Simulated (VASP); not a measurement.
# MgSiN (P-6m2) in VASP: a series of runs

The runs below take MgSiN through relaxation of cell and atoms, with PBE.

Everything below comes from runs of VASP 6.6.1. Logs are shortened: lines on timing, memory, paths and dates and some standing lists are left out, and cuts for length are marked.

### Step 1. The cell of the first run

Symmetry: P-6m2, No. 187, hexagonal system. The conventional cell has a = 4.311 Å, b = 4.311 Å, c = 2.752 Å, α = 90.00°, β = 90.00°, γ = 120.00°. Within 3.3 Å of Mg (site symmetry -6m2) lie 3 Si at 2.49 Å and 2 Mg at 2.75 Å and 6 N at 2.84 Å. Within 3.3 Å of Si (site symmetry -6m2) lie 3 Mg at 2.49 Å and 2 Si at 2.75 Å and 6 N at 2.84 Å. N (site symmetry -6m2) has 2 N at 2.75 Å and 6 Si at 2.84 Å and 6 Mg at 2.84 Å within 3.6 Å.

### Step 2. Relaxation of cell and atoms, PBE

INCAR reads:

```
PREC     = Accurate       # precision mode
ENCUT    = 600            # plane-wave cutoff, eV
EDIFF    = 1E-7           # SCF threshold, eV
ISMEAR   = 0              # smearing method
SIGMA    = 0.1            # smearing width, eV
LREAL    = F              # projectors in reciprocal space
LASPH    = T              # aspherical terms in the spheres
NELM     = 100            # most SCF steps
ALGO     = Normal         # electronic algorithm
ISIF     = 3              # what is computed and relaxed
LWAVE    = F              # write WAVECAR
LCHARG   = F              # write CHGCAR
GGA      = PE             # functional
IBRION   = 2              # ionic algorithm
NSW      = 100            # ionic steps
EDIFFG   = -0.01          # ionic threshold
```

KPOINTS reads:

```
regular mesh
0
Gamma
  12 12 16
```

POSCAR reads:

```
MgSiN
1.0
    4.3112390639      0.0000000000      0.0000000000
   -2.1556195320      3.7336425512      0.0000000000
    0.0000000000      0.0000000000      2.7524441916
Mg Si N
1 1 1
Direct
    0.0000000000      0.0000000000      0.0000000000
    0.3333333333      0.6666666667      0.0000000000
    0.6666666667      0.3333333333      0.5000000000
```

Potentials or basis: VASP PAW PBE potentials, release 64 (Mg, Si, N).

Command:

```bash
> cat potpaw_PBE.64/Mg/POTCAR potpaw_PBE.64/Si/POTCAR potpaw_PBE.64/N/POTCAR > POTCAR
> mpirun -np 1 vasp_std > vasp.out
```

OUTCAR:

```text
PREC = Accurate
   ENCUT = 600
   EDIFF = 1E-7
   ISMEAR = 0
   LREAL = F
   LASPH = T
   NELM = 100
   ISIF = 3
   GGA = PE
   IBRION = 2
   NSW = 100
   EDIFFG = -0.01

 ion  position               nearest neighbor table
   1  0.000  0.000  0.000-   2 2.49   2 2.49   2 2.49
   2  0.333  0.667  0.000-   1 2.49   1 2.49   1 2.49
   3  0.667  0.333  0.500-

  LATTYP: Found a hexagonal cell.
 ALAT       =     4.3112390639
 C/A-ratio  =     0.6384346010

  Lattice vectors:

 A1 = (   4.3112390639,   0.0000000000,   0.0000000000)
 A2 = (  -2.1556195320,   3.7336425512,   0.0000000000)
 A3 = (   0.0000000000,   0.0000000000,   2.7524441916)

Analysis of symmetry for initial positions (statically):
=====================================================================
 Subroutine PRICEL returns:
 Original cell was already a primitive cell.

 Routine SETGRP: Setting up the symmetry group for a
 hexagonal supercell.

 Subroutine GETGRP returns: Found 12 space group operations
 (whereof 12 operations were pure point group operations)
 out of a pool of 24 trial point group operations.

The static configuration has the point symmetry D_3h.

Analysis of symmetry for dynamics (positions and initial velocities):
=====================================================================
 Subroutine PRICEL returns:
 Original cell was already a primitive cell.

 Routine SETGRP: Setting up the symmetry group for a
 hexagonal supercell.

 Subroutine GETGRP returns: Found 12 space group operations
 (whereof 12 operations were pure point group operations)
 out of a pool of 24 trial point group operations.

The dynamic configuration has the point symmetry D_3h.

 Subroutine INISYM returns: Found 12 space group operations
 (whereof 12 operations are pure point group operations),
 and found     1 'primitive' translations

----------------------------------------------------------------------------------------

                                     Primitive cell

  volume of cell :      44.3051

  direct lattice vectors                    reciprocal lattice vectors
     4.311239064  0.000000000  0.000000000     0.231951879  0.133917480  0.000000000
    -2.155619532  3.733642551  0.000000000     0.000000000  0.267834959  0.000000000
     0.000000000  0.000000000  2.752444192     0.000000000  0.000000000  0.363313452

  length of vectors
     4.311239064  4.311239064  2.752444192     0.267834959  0.267834959  0.363313452

  position of ions in fractional coordinates (direct lattice)
     0.000000000  0.000000000  0.000000000
     0.333333333  0.666666667  0.000000000
     0.666666667  0.333333333  0.500000000

  ion indices of the primitive-cell ions
   primitive index   ion index
                 1           1
                 2           2
                 3           3

----------------------------------------------------------------------------------------

 KPOINTS: regular mesh

Automatic generation of k-mesh.
 Grid dimensions read from file:
 generate k-points for:   12   12   16

 Generating k-lattice:

  Cartesian coordinates                     Fractional coordinates (reciprocal lattice)
     0.019329323  0.011159790  0.000000000     0.083333333  0.000000000  0.000000000
     0.000000000  0.022319580  0.000000000     0.000000000  0.083333333  0.000000000
     0.000000000  0.000000000  0.022707091     0.000000000  0.000000000  0.062500000

  Length of vectors
     0.022319580  0.022319580  0.022707091

  Shift w.r.t. Gamma in fractional coordinates (k-lattice)
     0.000000000  0.000000000  0.000000000

 Subroutine IBZKPT returns following result:
 ===========================================

 Found    171 irreducible k-points:

 Following reciprocal coordinates:
            Coordinates               Weight
  0.000000  0.000000  0.000000      1.000000
  0.083333 -0.000000  0.000000      6.000000
  0.166667  0.000000  0.000000      6.000000
  0.250000 -0.000000  0.000000      6.000000
  0.333333  0.000000  0.000000      6.000000
  0.416667  0.000000  0.000000      6.000000
[... 16 lines left out ...]
  0.250000 -0.000000  0.062500     12.000000
  0.333333  0.000000  0.062500     12.000000
 [... further k-points ...]
   k-points           NKPTS =    171   k-points in BZ     NKDIM =    171   number of bands    NBANDS=      9
   number of dos      NEDOS =    301   number of ions     NIONS =      3
   total plane-waves  NPLWV =  31104
   dimension x,y,z NGX =    36 NGY =   36 NGZ =   24
   dimension x,y,z NGXF=    72 NGYF=   72 NGZF=   48
   ions per type =               1   1   1
   NGX,Y,Z   is equivalent  to a cutoff of  13.88, 13.88, 14.50 a.u.
   NGXF,Y,Z  is equivalent  to a cutoff of  27.76, 27.76, 28.99 a.u.
 SYSTEM =  unknown system
   PREC   = accura    normal or accurate (medium, high low for compatibility)
   ISTART =      0    job   : 0-new  1-cont  2-samecut
   ICHARG =      2    charge: 1-file 2-atom 10-const
   ISPIN  =      1    spin polarized calculation?
   LNONCOLLINEAR =      F non collinear calculations
   LSORBIT =      F    spin-orbit coupling
   LASPH  =      T    aspherical Exc in radial PAW
   ENCUT  =  600.0 eV  44.10 Ry    6.64 a.u.   8.61  8.61  5.50*2*pi/ulx,y,z
   NELM   =    100;   NELMIN=  2; NELMDL= -5     # of ELM steps
   EDIFF  = 0.1E-06   stopping-criterion for ELM
   LREAL  =      F    real-space projection
   EDIFFG = -.1E-01   stopping-criterion for IOM
   NSW    =    100    number of steps for IOM
   IBRION =      2    ionic relax: 0-MD 1-quasi-New 2-CG
   NFREE  =      1    steps in history (QN), initial steepest desc. (CG)
   ISIF   =      3    stress and relaxation
   ISYM   =      2    0-nonsym 1-usesym 2-fastsym
   POTIM  = 0.5000    time-step for ionic-motion
   TEBEG  =    0.0;   TEEND  =   0.0 temperature during run
   PSTRESS=    0.0 pullay stress
   NELECT =      11.0000    total number of electrons
   NUPDOWN=      -1.0000    fix difference up-down
   EMIN   =  10.00;   EMAX   =-10.00  energy-range for DOS
   EFERMI =   0.00;   METHOD = LEGACY
   ISMEAR =     0;   SIGMA  =   0.10  broadening in eV -4-tet -1-fermi 0-gaus
   EFERMI_NEDOS =   21; number of points for ismear=-14 and -15
   IALGO  =     38    algorithm
   IMIX   =      4    mixing-type and parameters
     AMIX     =   0.40;   BMIX     =  1.00
     AMIX_MAG =   1.60;   BMIX_MAG =  1.00
  volume/ion in A,a.u.               =      14.77        99.66
  Fermi-wavevector in a.u.,A,eV,Ry     =   1.028935  1.944405 14.404586  1.058707
  Thomas-Fermi vector in A             =   2.162957
   LORBIT       =      0    0 simple, 1 ext, 2 COOP (PROOUT), +10 PAW based schemes
   GGA     = PE    functional components
   LHFCALC =     F    Hartree Fock is set to
   AEXX    =    0.0000 exact exchange contribution
   IVDW    =     0    specifies the selected vdW correction
   LEPSILON=     F    determine dielectric tensor
   LRPA    =     F    only Hartree local field effects (RPA)
 conjugate gradient relaxation of ions
 non-spin polarized calculation
 Gauss-broadening in eV      SIGMA  =   0.10
  energy-cutoff  :      600.00
  volume of cell :       44.31
 maximum number of plane-waves:      1495
 NGX is ok and might be reduce to    36
   NGX = 17   NGY = 17   NGZ = 11

--------------------------------------- Ionic step        1  -------------------------------------------

 number of electron      11.0000000 magnetization

 Free energy of the ion-electron system (eV)
  ---------------------------------------------------
  ext. energy  EPLUGINS =         0.00000000
  ---------------------------------------------------
  free energy    TOTEN  =       -10.55568396 eV

  energy without entropy =      -10.54721712  energy(sigma->0) =      -10.55145054

------------------------ aborting loop because EDIFF is reached ----------------------------------------

  FORCE on cell =-STRESS in cart. coord.  units (eV):
  Direction    XX          YY          ZZ          XY          YZ          ZX
  --------------------------------------------------------------------------------------
  -------------------------------------------------------------------------------------
  Total        0.5146286      0.5146286     -1.3274657     -0.0000000     -0.0000000      0.0000000
  in kB       18.6102045     18.6102045    -48.0043411     -0.0000000     -0.0000000      0.0000000
  external PRESSURE =      -3.5946440 kB  Pullay stress =       0.0000000 kB

 VOLUME and BASIS-vectors are now :
 -----------------------------------------------------------------------------
  energy-cutoff  :      600.00
  volume of cell :       44.31
      direct lattice vectors                 reciprocal lattice vectors
     4.311239064  0.000000000  0.000000000     0.231951879  0.133917480  0.000000000
    -2.155619532  3.733642551  0.000000000     0.000000000  0.267834959  0.000000000
     0.000000000  0.000000000  2.752444192     0.000000000  0.000000000  0.363313452
[... 186 lines left out ...]
 POSITION                                       TOTAL-FORCE (eV/Angst)
 -----------------------------------------------------------------------------------
      2.18866      3.79087     -0.00000         0.000000     -0.000000      0.000000
     -0.00000      2.52725     -0.00000         0.000000     -0.000000     -0.000000
      2.18866      1.26362      1.30994        -0.000000      0.000000      0.000000
 -----------------------------------------------------------------------------------
    total drift:                               -0.000000      0.000000      0.000000

  FREE ENERGIE OF THE ION-ELECTRON SYSTEM (eV)
  ---------------------------------------------------
  free  energy   TOTEN  =       -10.5990701612 eV

  energy  without entropy=      -10.5912334637  energy(sigma->0) =      -10.59515181

--------------------------------------- Ionic step        7  -------------------------------------------

 number of electron      11.0000000 magnetization

 Free energy of the ion-electron system (eV)
  ---------------------------------------------------
  ext. energy  EPLUGINS =         0.00000000
  ---------------------------------------------------
  free energy    TOTEN  =       -10.59908882 eV

  energy without entropy =      -10.59127001  energy(sigma->0) =      -10.59517942

 E-fermi :   5.1768     XC(G=0): -10.2193

 val. band max:        5.1483850128   @ k =   0.2500   0.1667   0.3125
 cond. band min:       5.1896178632   @ k =   0.0833   0.0833   0.1875
 fundamental gap:      0.0412328504
 Fermi energy:         5.1768370242

 k-point     1 :       0.0000    0.0000    0.0000
  band No.  band energies     occupation
      1      -9.0397      2.00000
      2      -3.0464      2.00000
      3       1.8624      2.00000
      4       1.8624      2.00000
      5       4.0950      2.00000
      6       4.0950      2.00000
      7       6.1169      0.00000
      8       6.1907      0.00000
      9      12.9490      0.00000

 k-point     2 :       0.0833   -0.0000    0.0000
  band No.  band energies     occupation
      1      -9.0083      2.00000
      2      -3.1390      2.00000
      3       1.7330      2.00000
      4       1.8513      2.00000
      5       3.8664      2.00000
      6       4.3019      2.00000
      7       6.1951      0.00000
      8       6.6324      0.00000
      9      12.6858      0.00000
[... 253 lines left out ...]
 k-point    24 :       0.3333    0.0000    0.0625
  band No.  band energies     occupation
      1      -8.5962      2.00000
      2      -3.9418      2.00000
      3       0.9608      2.00000
      4       0.9963      2.00000
      5       4.7415      2.00000
      6       6.0423      0.00000
      7       6.0668      0.00000
      8       9.1463      0.00000
      9      11.7881      0.00000

 [... further k-points ...]
[... 5 lines left out ...]
  --------------------------------------------------------------------------------------
  -------------------------------------------------------------------------------------
  Total       -0.0089065     -0.0089065      0.0187391      0.0000000      0.0000000     -0.0000000
  in kB       -0.3277935     -0.3277935      0.6896718      0.0000000      0.0000000     -0.0000000
  external PRESSURE =       0.0113616 kB  Pullay stress =       0.0000000 kB

 VOLUME and BASIS-vectors are now :
 -----------------------------------------------------------------------------
  energy-cutoff  :      600.00
  volume of cell :       43.53
      direct lattice vectors                 reciprocal lattice vectors
     4.379260487 -0.000000000  0.000000000     0.228349056  0.131837389  0.000000000
    -2.189630243  3.792550831 -0.000000000     0.000000000  0.263674778  0.000000000
    -0.000000000 -0.000000000  2.621105347    -0.000000000  0.000000000  0.381518431

 POSITION                                       TOTAL-FORCE (eV/Angst)
 -----------------------------------------------------------------------------------
     -0.00000     -0.00000      0.00000        -0.000000     -0.000000     -0.000000
     -0.00000      2.52837     -0.00000         0.000000     -0.000000      0.000000
      2.18963      1.26418      1.31055        -0.000000      0.000000     -0.000000
 -----------------------------------------------------------------------------------
    total drift:                               -0.000000      0.000000      0.000000

  FREE ENERGIE OF THE ION-ELECTRON SYSTEM (eV)
  ---------------------------------------------------
  free  energy   TOTEN  =       -10.5990888212 eV

  energy  without entropy=      -10.5912700138  energy(sigma->0) =      -10.59517942

 reached required accuracy - stopping structural energy minimisation
```

Wall time 2.2 min (1 thread of Intel Xeon Platinum 8559C (Emerald Rapids), shared host); peak memory 0.28 GiB.

Results:

```
Free energy                            : -10.5991 eV
Relaxed volume                         : 14.51 Å³/atom
Relaxed cell                           : a = 4.379 Å, b = 4.379 Å, c = 2.621 Å, α = 90.00°, β = 90.00°, γ = 120.00°
Space group after relaxing (to 0.05 Å) : P-6m2 (No. 187)
Energy gained by relaxing              : 14.5 meV/atom
Ionic steps                            : 7
Pressure after relaxing                : 0.0 GPa
```

Stress tensor (GPa, compression positive):
```
-0.03  0.00  0.00
 0.00 -0.03  0.00
 0.00  0.00  0.07
```

The path:
```csv
step,energy change (eV),largest force (eV/Å),pressure (GPa),volume (Å³)
1,0.0000,0.0000,-0.36,44.31
2,-0.0295,0.0000,-0.48,44.08
3,-0.0428,0.0000,-0.43,43.76
4,-0.0430,0.0000,-0.44,43.80
5,-0.0431,0.0000,-0.44,43.79
6,-0.0434,0.0000,0.10,43.47
7,-0.0434,0.0000,0.00,43.53
```

Final structure:
```
CELL_PARAMETERS angstrom
4.37926 0.00000 0.00000
-2.18963 3.79255 0.00000
0.00000 0.00000 2.62111
ATOMIC_POSITIONS crystal
Mg 0.00000 0.00000 0.00000
Si 0.33333 0.66667 0.00000
N 0.66667 0.33333 0.50000
```

Levels at points of the mesh, in eV from the Fermi level:
```
           k point  band 2  band 3  band 4  band 5  band 6  band 7  band 8  band 9
(0.00, 0.00, 0.00)   -8.22   -3.31   -3.31   -1.08   -1.08    0.94    1.01    7.77
(0.50, 0.00, 0.00)   -9.51   -4.64   -4.44    0.44    1.08    1.48    3.36    7.87
(0.00, 0.00, 0.50)   -6.59   -3.20   -1.23   -1.23   -1.16    1.72    1.72    4.19
(0.50, 0.00, 0.50)   -5.12   -4.44   -3.80   -1.63   -0.45    0.98    1.02    2.91
```

(Part 1 of 2 ends here.)
